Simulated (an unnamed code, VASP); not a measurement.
# Cross-check of CdS (Greenockite) between VASP and the unnamed code

One calculation is typed for both programs; each brings its own data sets. How far apart do they land? The cell is taken from a series of runs on this material, whose earlier steps may have relaxed, scaled, displaced or heated it; both programs get it as it stands.

Main program and level: unnamed code; plane waves, with VASP 6.6.1 beside it; PBE.

## Step 1: The starting structure

Symmetry: P6_3mc, No. 186, hexagonal system. The conventional cell has a = 4.137 Å, b = 4.137 Å, c = 6.714 Å, α = 90.00°, β = 90.00°, γ = 120.00°. Nearest to Cd lie 4 S at 2.52 to 2.53 Å. S has 4 Cd at 2.52 to 2.53 Å nearest. Farther neighbours and most contacts between anions are not listed.

As a file:

```xyz
4
Lattice="4.1370 0.0000 0.0000 -2.0685 3.5827 0.0000 0.0000 0.0000 6.7144" Properties=species:S:1:pos:R:3 pbc="T T T"
Cd    2.0685    1.1942    0.0000
Cd    0.0000    2.3885    3.3572
S     2.0685    1.1942    2.5179
S     0.0000    2.3885    5.8751
```

## Step 2: VASP: dielectric response, PBE

The response to a field tests empty states and converges slowly with the mesh.

Lines of VASP's logs that name or quote its potential files are left out.

The input, INCAR:

```
SYSTEM = CdS
PREC = Accurate
ENCUT = 400
EDIFF = 1E-08
NELM = 120
ISMEAR = 0
SIGMA = 0.01
LREAL = .FALSE.
ALGO = Normal
GGA = PE
NBANDS = 24
LORBIT = 11
LWAVE = .FALSE.
LCHARG = .FALSE.
ISIF = 2
LEPSILON = .TRUE.
LASPH = .TRUE.
GGA_COMPAT = .FALSE.
EFERMI = MIDGAP
KPAR = 2
```

The input, POSCAR:

```
CdS
1.0
    4.1370000000      0.0000000000      0.0000000000
   -2.0685000000      3.5827470955      0.0000000000
    0.0000000000      0.0000000000      6.7144000000
Cd S
2 2
Direct
    0.6666666666      0.3333333332      0.0000000000
    0.3333333332      0.6666666666      0.5000000000
    0.6666666666      0.3333333332      0.3750000000
    0.3333333332      0.6666666666      0.8750000000
```

The input, KPOINTS:

```
Automatic mesh
0
Gamma
6 6 4
0 0 0
```

Potentials, in the order of the species: Cd and S (PBE family, release 64).

Launch:

```
$ mpirun -np 2 vasp_std
```

Numbers of over 12 decimals in the logs are rounded to 6 here.

The log of the run:

```text
[banner, memory and clock lines left out]
running    2 mpi-ranks, on    1 nodes
 distrk:  each k-point on    1 cores,    2 groups
 distr:  one band on    1 cores,    1 groups

 POSCAR found type information on POSCAR CdS
 POSCAR found :  2 types and       4 ions
 LDA part: xc-table for (Slater+PW92), standard interpolation
 POSCAR, INCAR and KPOINTS ok, starting setup
 FFT: planning ... GRIDC
 FFT: planning ... GRID_SOFT
 FFT: planning ... GRID
 WAVECAR not read
 entering main loop
       N       E                     dE             d eps       ncg     rms          rms(c)
DAV:   1     0.211316894043E+03    0.21132E+03   -0.15531E+04  1016   0.113E+03
DAV:   2    -0.317639722332E+01   -0.21449E+03   -0.20883E+03  1168   0.306E+02
DAV:   3    -0.132395396761E+02   -0.10063E+02   -0.10036E+02  1248   0.688E+01
DAV:   4    -0.133310369212E+02   -0.91497E-01   -0.91474E-01  1224   0.635E+00
DAV:   5    -0.133327336800E+02   -0.16968E-02   -0.16967E-02  1272   0.823E-01    0.115E+01
DAV:   6    -0.122673568114E+02    0.10654E+01   -0.22091E+00  1328   0.154E+01    0.903E+00
DAV:   7    -0.122493514749E+02    0.18005E-01   -0.83272E-01  1136   0.503E+00    0.398E+00
DAV:   8    -0.122448501518E+02    0.45013E-02   -0.11244E-01  1216   0.343E+00    0.565E-01
DAV:   9    -0.122433135795E+02    0.15366E-02   -0.19349E-02  1264   0.178E+00    0.169E-01
DAV:  10    -0.122434505729E+02   -0.13699E-03   -0.15385E-03  1200   0.417E-01    0.115E-01
DAV:  11    -0.122435378726E+02   -0.87300E-04   -0.20518E-04  1280   0.995E-02    0.107E-01
DAV:  12    -0.122435859773E+02   -0.48105E-04   -0.15619E-04  1104   0.667E-02    0.271E-02
DAV:  13    -0.122435946073E+02   -0.86300E-05   -0.19654E-05  1200   0.296E-02    0.955E-03
DAV:  14    -0.122435948238E+02   -0.21651E-06   -0.33085E-06  1168   0.175E-02    0.938E-03
DAV:  15    -0.122435944590E+02    0.36487E-06   -0.11514E-06  1208   0.538E-03    0.168E-03
DAV:  16    -0.122435944497E+02    0.93110E-08   -0.24400E-08  1104   0.108E-03
   1 F= -.12243594E+02 E0= -.12243594E+02  d E =0.000000E+00
 Linear response reoptimize wavefunctions to high precision
DAV:   1    -0.122435945146E+02   -0.64888E-07   -0.67199E-09  1120   0.399E-04
DAV:   2    -0.122435945145E+02    0.10050E-09   -0.37746E-10   712   0.129E-04
DAV:   3    -0.122435945145E+02   -0.59117E-10   -0.29866E-11   648   0.328E-05
 Linear response G [H, r] |phi>, progress :
  Direction:   1
       N       E                     dE             d eps       ncg     rms
RMM:   1    -0.153088132937E+03   -0.15309E+03    0.13788E+02  1895   0.893E+01
RMM:   2    -0.148194264573E+03    0.48939E+01   -0.15328E+01  1680   0.227E+01
RMM:   3    -0.148351311059E+03   -0.15705E+00   -0.41390E-01  1698   0.339E+00
RMM:   4    -0.148355156557E+03   -0.38455E-02   -0.96384E-03  1754   0.471E-01
RMM:   5    -0.148355227979E+03   -0.71421E-04   -0.55671E-04  1811   0.882E-02
RMM:   6    -0.148355233637E+03   -0.56587E-05   -0.21053E-04  1908   0.184E-02
RMM:   7    -0.148355225772E+03    0.78658E-05   -0.12075E-04  1934   0.614E-03
RMM:   8    -0.148355225765E+03    0.68016E-08   -0.10743E-04  1799   0.381E-03
RMM:   9    -0.148355226673E+03   -0.90835E-06   -0.12622E-04  1493   0.339E-03
RMM:  10    -0.148355225890E+03    0.78319E-06   -0.96875E-05  1359   0.333E-03
RMM:  11    -0.148355227527E+03   -0.16373E-05   -0.13999E-04  1188   0.329E-03
RMM:  12    -0.148355225941E+03    0.15858E-05   -0.43539E-05  1166   0.329E-03
 Linear response G [H, r] |phi>, progress :
  Direction:   2
       N       E                     dE             d eps       ncg     rms
RMM:   1    -0.165162611202E+03   -0.16516E+03    0.26963E+00  1865   0.882E+01
RMM:   2    -0.158480984751E+03    0.66816E+01   -0.15316E+01  1679   0.229E+01
RMM:   3    -0.158680355591E+03   -0.19937E+00   -0.38956E-01  1698   0.339E+00
RMM:   4    -0.158686082779E+03   -0.57272E-02   -0.10050E-02  1729   0.472E-01
RMM:   5    -0.158686187318E+03   -0.10454E-03   -0.48868E-04  1821   0.899E-02
RMM:   6    -0.158686196730E+03   -0.94116E-05   -0.16069E-04  1897   0.184E-02
RMM:   7    -0.158686193068E+03    0.36625E-05   -0.11790E-04  1936   0.589E-03
RMM:   8    -0.158686189109E+03    0.39589E-05   -0.65636E-04  1791   0.354E-03
RMM:   9    -0.158686188871E+03    0.23812E-06   -0.95088E-04  1473   0.316E-03
RMM:  10    -0.158686187880E+03    0.99066E-06   -0.92725E-04  1315   0.310E-03
RMM:  11    -0.158686188646E+03   -0.76649E-06   -0.82796E-04  1162   0.306E-03
RMM:  12    -0.158686187516E+03    0.11301E-05   -0.90960E-04  1161   0.307E-03
 Linear response G [H, r] |phi>, progress :
  Direction:   3
       N       E                     dE             d eps       ncg     rms
RMM:   1    -0.159814056372E+03   -0.15981E+03    0.65801E+01  1858   0.883E+01
RMM:   2    -0.153070614956E+03    0.67434E+01   -0.15057E+01  1651   0.224E+01
RMM:   3    -0.153254601332E+03   -0.18399E+00   -0.39685E-01  1659   0.336E+00
RMM:   4    -0.153259336676E+03   -0.47353E-02   -0.97958E-03  1689   0.471E-01
RMM:   5    -0.153259437512E+03   -0.10084E-03   -0.57398E-04  1769   0.867E-02
RMM:   6    -0.153259437738E+03   -0.22606E-06   -0.16370E-04  1796   0.176E-02
RMM:   7    -0.153259431842E+03    0.58954E-05   -0.84214E-05  1847   0.485E-03
RMM:   8    -0.153259430415E+03    0.14270E-05   -0.48288E-05  1673   0.232E-03
[...]
RMM:   1    -0.174255620522E+01   -0.17426E+01   -0.85404E+00  1843   0.409E+00
RMM:   2    -0.188360445061E+01   -0.14105E+00   -0.44315E-02  1671   0.818E-01
RMM:   3    -0.188536175206E+01   -0.17573E-02   -0.16542E-03  1686   0.104E-01
RMM:   4    -0.188544408420E+01   -0.82332E-04   -0.78494E-05  1725   0.194E-02
RMM:   5    -0.188544670533E+01   -0.26211E-05   -0.64782E-06  1741   0.362E-03
RMM:   6    -0.188544688198E+01   -0.17665E-06   -0.65681E-07  1591   0.793E-04
RMM:   7    -0.188544685975E+01    0.22232E-07    0.10672E-06  1067   0.198E-04
RMM:   8    -0.188544685298E+01    0.67681E-08    0.82138E-06   882   0.816E-05
RMM:   9    -0.188544685221E+01    0.77672E-09    0.57400E-06   814   0.597E-05
RMM:  10    -0.188544685116E+01    0.10442E-08   -0.37909E-07   820   0.561E-05
RMM:  11    -0.188544685044E+01    0.71740E-09    0.22872E-08   768   0.551E-05
 change of polarisation eV/A/(eV/A) component  2 :    -0.948     3.771    -0.173
 dielectric tensor                  component  2 :    -1.725     7.856    -0.315
 Linear response to external field (no local field effect), progress :
  Direction:   3
       N       E                     dE             d eps       ncg     rms          rms(c)
RMM:   1    -0.151910477687E+01   -0.15191E+01   -0.73767E+00  1794   0.387E+00
RMM:   2    -0.161526773844E+01   -0.96163E-01   -0.36085E-02  1654   0.771E-01
RMM:   3    -0.161601206939E+01   -0.74433E-03   -0.85952E-04  1639   0.942E-02
RMM:   4    -0.161603698311E+01   -0.24914E-04   -0.31879E-05  1678   0.162E-02
RMM:   5    -0.161603793529E+01   -0.95218E-06   -0.16997E-06  1703   0.289E-03
RMM:   6    -0.161603801879E+01   -0.83503E-07   -0.61435E-08  1531   0.577E-04
RMM:   7    -0.161603802123E+01   -0.24340E-08    0.84150E-08   977   0.132E-04
 change of polarisation eV/A/(eV/A) component  3 :    -0.201    -0.173     3.232
 dielectric tensor                  component  3 :    -0.365    -0.314     6.877
 Linear response to external field, progress :
  Direction:   1
       N       E                     dE             d eps       ncg     rms          rms(c)
RMM:   1    -0.151452260349E+01   -0.15145E+01   -0.72663E+00  4094   0.395E+00
RMM:   2    -0.164498586823E+01   -0.13046E+00   -0.37788E-02  3742   0.791E-01    0.232E+00
RMM:   3    -0.158080203500E+01    0.64184E-01   -0.10381E-01  3650   0.126E+00    0.125E+00
RMM:   4    -0.162608827736E+01   -0.45286E-01   -0.75109E-02  3775   0.117E+00    0.332E-01
RMM:   5    -0.166299880056E+01   -0.36911E-01   -0.41674E-03  3632   0.340E-01    0.525E-02
RMM:   6    -0.166922544729E+01   -0.62266E-02   -0.28359E-04  3763   0.886E-02    0.216E-02
RMM:   7    -0.167056588032E+01   -0.13404E-02   -0.25807E-05  3792   0.253E-02    0.544E-03
RMM:   8    -0.167098777056E+01   -0.42189E-03   -0.11185E-05  3610   0.110E-02    0.213E-03
RMM:   9    -0.167105698400E+01   -0.69213E-04   -0.23854E-06  3824   0.283E-03    0.779E-04
RMM:  10    -0.167108220053E+01   -0.25217E-04   -0.27958E-06  3855   0.141E-03    0.189E-04
RMM:  11    -0.167108327033E+01   -0.10698E-05   -0.45608E-06  3602   0.323E-04    0.625E-05
RMM:  12    -0.167108110861E+01    0.21617E-05   -0.66719E-07  2995   0.145E-04    0.148E-05
RMM:  13    -0.167107998482E+01    0.11238E-05   -0.18112E-07  2039   0.497E-05    0.728E-06
 change of polarisation eV/A/(eV/A) component  1 :     3.107    -0.344     0.000
 dielectric tensor                  component  1 :     6.649    -0.625     0.000
 Linear response to external field, progress :
  Direction:   2
       N       E                     dE             d eps       ncg     rms          rms(c)
RMM:   1    -0.151730636941E+01   -0.15173E+01   -0.72942E+00  4080   0.392E+00
RMM:   2    -0.164497783434E+01   -0.12767E+00   -0.38273E-02  3759   0.789E-01    0.232E+00
RMM:   3    -0.158091977671E+01    0.64058E-01   -0.10369E-01  3680   0.126E+00    0.126E+00
RMM:   4    -0.162629341024E+01   -0.45374E-01   -0.76005E-02  3772   0.117E+00    0.331E-01
RMM:   5    -0.166269312241E+01   -0.36400E-01   -0.41635E-03  3664   0.337E-01    0.519E-02
RMM:   6    -0.166943871520E+01   -0.67456E-02   -0.29992E-04  3765   0.895E-02    0.226E-02
RMM:   7    -0.167055923548E+01   -0.11205E-02   -0.26631E-05  3815   0.250E-02    0.553E-03
RMM:   8    -0.167100435097E+01   -0.44512E-03   -0.10925E-05  3589   0.111E-02    0.198E-03
RMM:   9    -0.167105740872E+01   -0.53058E-04   -0.12945E-05  3803   0.274E-03    0.746E-04
RMM:  10    -0.167108299727E+01   -0.25589E-04   -0.46643E-07  3846   0.129E-03    0.155E-04
RMM:  11    -0.167108390034E+01   -0.90306E-06   -0.78677E-06  3575   0.291E-04    0.565E-05
RMM:  12    -0.167108180848E+01    0.20919E-05    0.23658E-08  2811   0.132E-04    0.146E-05
RMM:  13    -0.167108069837E+01    0.11101E-05   -0.25190E-07  1962   0.491E-05    0.493E-06
 change of polarisation eV/A/(eV/A) component  2 :    -0.557     3.107    -0.000
 dielectric tensor                  component  2 :    -1.012     6.649    -0.000
 Linear response to external field, progress :
  Direction:   3
       N       E                     dE             d eps       ncg     rms          rms(c)
RMM:   1    -0.151910477687E+01   -0.15191E+01   -0.73767E+00  1794   0.387E+00
RMM:   2    -0.161526762355E+01   -0.96163E-01   -0.36084E-02  1654   0.771E-01    0.228E+00
RMM:   3    -0.155558571741E+01    0.59682E-01   -0.97854E-02  1596   0.120E+00    0.124E+00
RMM:   4    -0.160073162093E+01   -0.45146E-01   -0.69650E-02  1633   0.110E+00    0.330E-01
RMM:   5    -0.163634011469E+01   -0.35608E-01   -0.36869E-03  1584   0.316E-01    0.497E-02
RMM:   6    -0.164201019243E+01   -0.56701E-02   -0.33348E-04  1548   0.849E-02    0.228E-02
RMM:   7    -0.164357368951E+01   -0.15635E-02   -0.31051E-05  1631   0.276E-02    0.586E-03
RMM:   8    -0.164396979382E+01   -0.39610E-03    0.49840E-07  1551   0.103E-02    0.248E-03
RMM:   9    -0.164407425056E+01   -0.10446E-03    0.19886E-06  1653   0.347E-03    0.805E-04
RMM:  10    -0.164409624812E+01   -0.21998E-04    0.44160E-06  1651   0.136E-03    0.184E-04
RMM:  11    -0.164409646866E+01   -0.22054E-06    0.96564E-07  1634   0.284E-04    0.625E-05
RMM:  12    -0.164409413683E+01    0.23318E-05    0.57281E-07  1307   0.169E-04    0.260E-05
RMM:  13    -0.164409338416E+01    0.75268E-06    0.20742E-07   809   0.421E-05    0.767E-06
 change of polarisation eV/A/(eV/A) component  3 :    -0.204    -0.175     3.059
 dielectric tensor                  component  3 :    -0.371    -0.318     6.563
 Born effective charges drift removed
```

From OUTCAR (step 2):

```text
ion  position               nearest neighbor table
   1  0.667  0.333  0.000-   3 2.52   4 2.53   4 2.53   4 2.53
   2  0.333  0.667  0.500-   4 2.52   3 2.53   3 2.53   3 2.53
   3  0.667  0.333  0.375-   1 2.52   2 2.53   2 2.53   2 2.53
   4  0.333  0.667  0.875-   2 2.52   1 2.53   1 2.53   1 2.53

  LATTYP: Found a hexagonal cell.
 ALAT       =     4.1370000000
 C/A-ratio  =     1.6230118443

 Subroutine GETGRP returns: Found 12 space group operations
 (whereof  6 operations were pure point group operations)

The static configuration has the point symmetry C_3v.
 The point group associated with its full space group is C_6v.

 Found     21 irreducible k-points:

   k-points           NKPTS =     21   k-points in BZ     NKDIM =     21   number of bands    NBANDS=     24

   dimension x,y,z NGX =    28 NGY =   28 NGZ =   48
   dimension x,y,z NGXF=    56 NGYF=   56 NGZF=   96

   ENCUT  =  400.0 eV  29.40 Ry    5.42 a.u.   6.75  6.75 10.95*2*pi/ulx,y,z

   NELECT =      36.0000    total number of electrons

 k-points in reciprocal lattice and weights: Automatic mesh
   0.00000000  0.00000000  0.00000000       0.007
   0.16666667  0.00000000  0.00000000       0.042
   0.33333333  0.00000000  0.00000000       0.042
   0.50000000  0.00000000  0.00000000       0.021
   0.16666667  0.16666667  0.00000000       0.042
   0.33333333  0.16666667  0.00000000       0.083
   0.33333333  0.33333333  0.00000000       0.014
   0.00000000  0.00000000  0.25000000       0.014
   0.16666667  0.00000000  0.25000000       0.083
[...]
0.33333333  0.16666667  0.50000000       0.083
   0.33333333  0.33333333  0.50000000       0.014

 average (electrostatic) potential at core
       1 -39.2967       2 -39.2967       3 -89.1794       4 -89.1794

  Total        1.4929793      1.4929793      1.9315477      0.0000000     -0.0000000      0.0000000
  in kB       24.0356290     24.0356290     31.0961867      0.0000000     -0.0000000      0.0000000
  external PRESSURE =      26.3891482 kB  Pullay stress =       0.0000000 kB

  energy-cutoff  :      400.00
  volume of cell :       99.52
      direct lattice vectors                 reciprocal lattice vectors
     4.137000000  0.000000000  0.000000000     0.241721054  0.139557716  0.000000000
    -2.068500000  3.582747095  0.000000000     0.000000000  0.279115431  0.000000000
     0.000000000  0.000000000  6.714400000     0.000000000  0.000000000  0.148933635

 POSITION                                       TOTAL-FORCE (eV/Angst)
 -----------------------------------------------------------------------------------
      2.06850      1.19425      0.00000        -0.000000     -0.000000     -0.072353
     -0.00000      2.38850      3.35720         0.000000      0.000000     -0.072353
      2.06850      1.19425      2.51790        -0.000000      0.000000      0.072353
     -0.00000      2.38850      5.87510         0.000000      0.000000      0.072353
 -----------------------------------------------------------------------------------
    total drift:                                0.000000      0.000001     -0.000097

 MACROSCOPIC STATIC DIELECTRIC TENSOR (including local field effects in DFT)
 ------------------------------------------------------
           6.649329     0.000000     0.000000
           0.000000     6.649329     0.000000
           0.000000     0.000000     6.562637
 ------------------------------------------------------

 PIEZOELECTRIC TENSOR (including local field effects)  for field in x, y, z        (C/m^2)
          XX          YY          ZZ          XY          YZ          ZX
  --------------------------------------------------------------------------------
  x     0.00000    -0.00000     0.00000    -0.00000     0.00000     0.35236
  y    -0.00000    -0.00000     0.00000     0.00000     0.35236     0.00000
  z     0.34178     0.34178    -0.68031     0.00000     0.00000    -0.00000

 BORN EFFECTIVE CHARGES (including local field effects) (in |e|, cummulative output)
 ---------------------------------------------------------------------------------
 ion    1
    1     2.18569    -0.00000     0.00000
    2    -0.00000     2.18569     0.00000
    3     0.00000    -0.00000     2.24638
 ion    2
    1     2.18569     0.00000     0.00000
    2     0.00000     2.18569     0.00000
    3     0.00000     0.00000     2.24638
 ion    3
    1    -2.18569     0.00000     0.00000
    2     0.00000    -2.18569     0.00000
    3    -0.00000     0.00000    -2.24638
 ion    4
    1    -2.18569     0.00000     0.00000
    2     0.00000    -2.18569     0.00000
    3     0.00000     0.00000    -2.24638
```

## Correction: too coarse a k mesh for the dielectric tensor

The dielectric tensor of VASP's dielectric run in step 2 comes from a 6×6×4 mesh. It converges far more slowly with the k mesh than the energy does, because the transitions with the least energy weigh most and often lie in a small part of the zone. VASP doesn't warn of that, so only denser meshes can show it.

The rerun has a denser mesh. Changes to INCAR:

```diff
-KPAR = 2
+KPAR = 8
```

KPOINTS:

```
Automatic mesh
0
Gamma
18 18 12
0 0 0
```

KPAR shares the k points among the ranks. Before and after:

| run | k mesh | ε∞ xx | ε∞ zz | Born charge xx of the first Cd (e) | Born charge xx of the first S (e) |
| --- | --- | --- | --- | --- | --- |
| first run | 6×6×4 | 6.649 | 6.563 | 2.186 | -2.186 |
| the same again | 6×6×4 | 6.649 | 6.563 | 2.186 | -2.186 |
| test | 9×9×6 | 6.082 | 6.140 | 2.138 | -2.138 |
| test | 12×12×8 | 5.993 | 6.073 | 2.133 | -2.133 |
| rerun | 18×18×12 | 5.968 | 6.057 | 2.132 | -2.132 |

The last step of the series changes these results by at most 0.025 in ε∞ and 0.002 e, which is about how well the rerun is converged in this setting. The first run was on 2 MPI ranks of Intel Xeon 6975P-C (Granite Rapids), shared host. The new runs used another build of VASP 6.6.1, on 8 MPI ranks of AMD EPYC (Zen 3) in a virtual machine, shared host.

ε∞ xx goes from 6.649 to 5.968 (-10.3 %), ε∞ zz goes from 6.563 to 6.057 (-7.7 %) and the Born charge xx of the first Cd goes from 2.186 to 2.132 e (-2.5 %). The new values replace the first ones. The other numbers above are still those of the first settings.

(Part 1 of 2 ends here.)

[Lines on the potential files, build, host, timing and source positions are cut from VASP's logs without a mark.]

[Logs are printed without paths, hosts, clocks, repeated set-up lines and the standing remarks that a program may print on its own settings, such as how far it seeks lower states.]

[Hosts, paths, dates, database ids (printed as entryN), source tags and the programs' standing remarks are cut or masked in the printed files.]

[VASP runs that did not converge can be left out without a line of their own.]
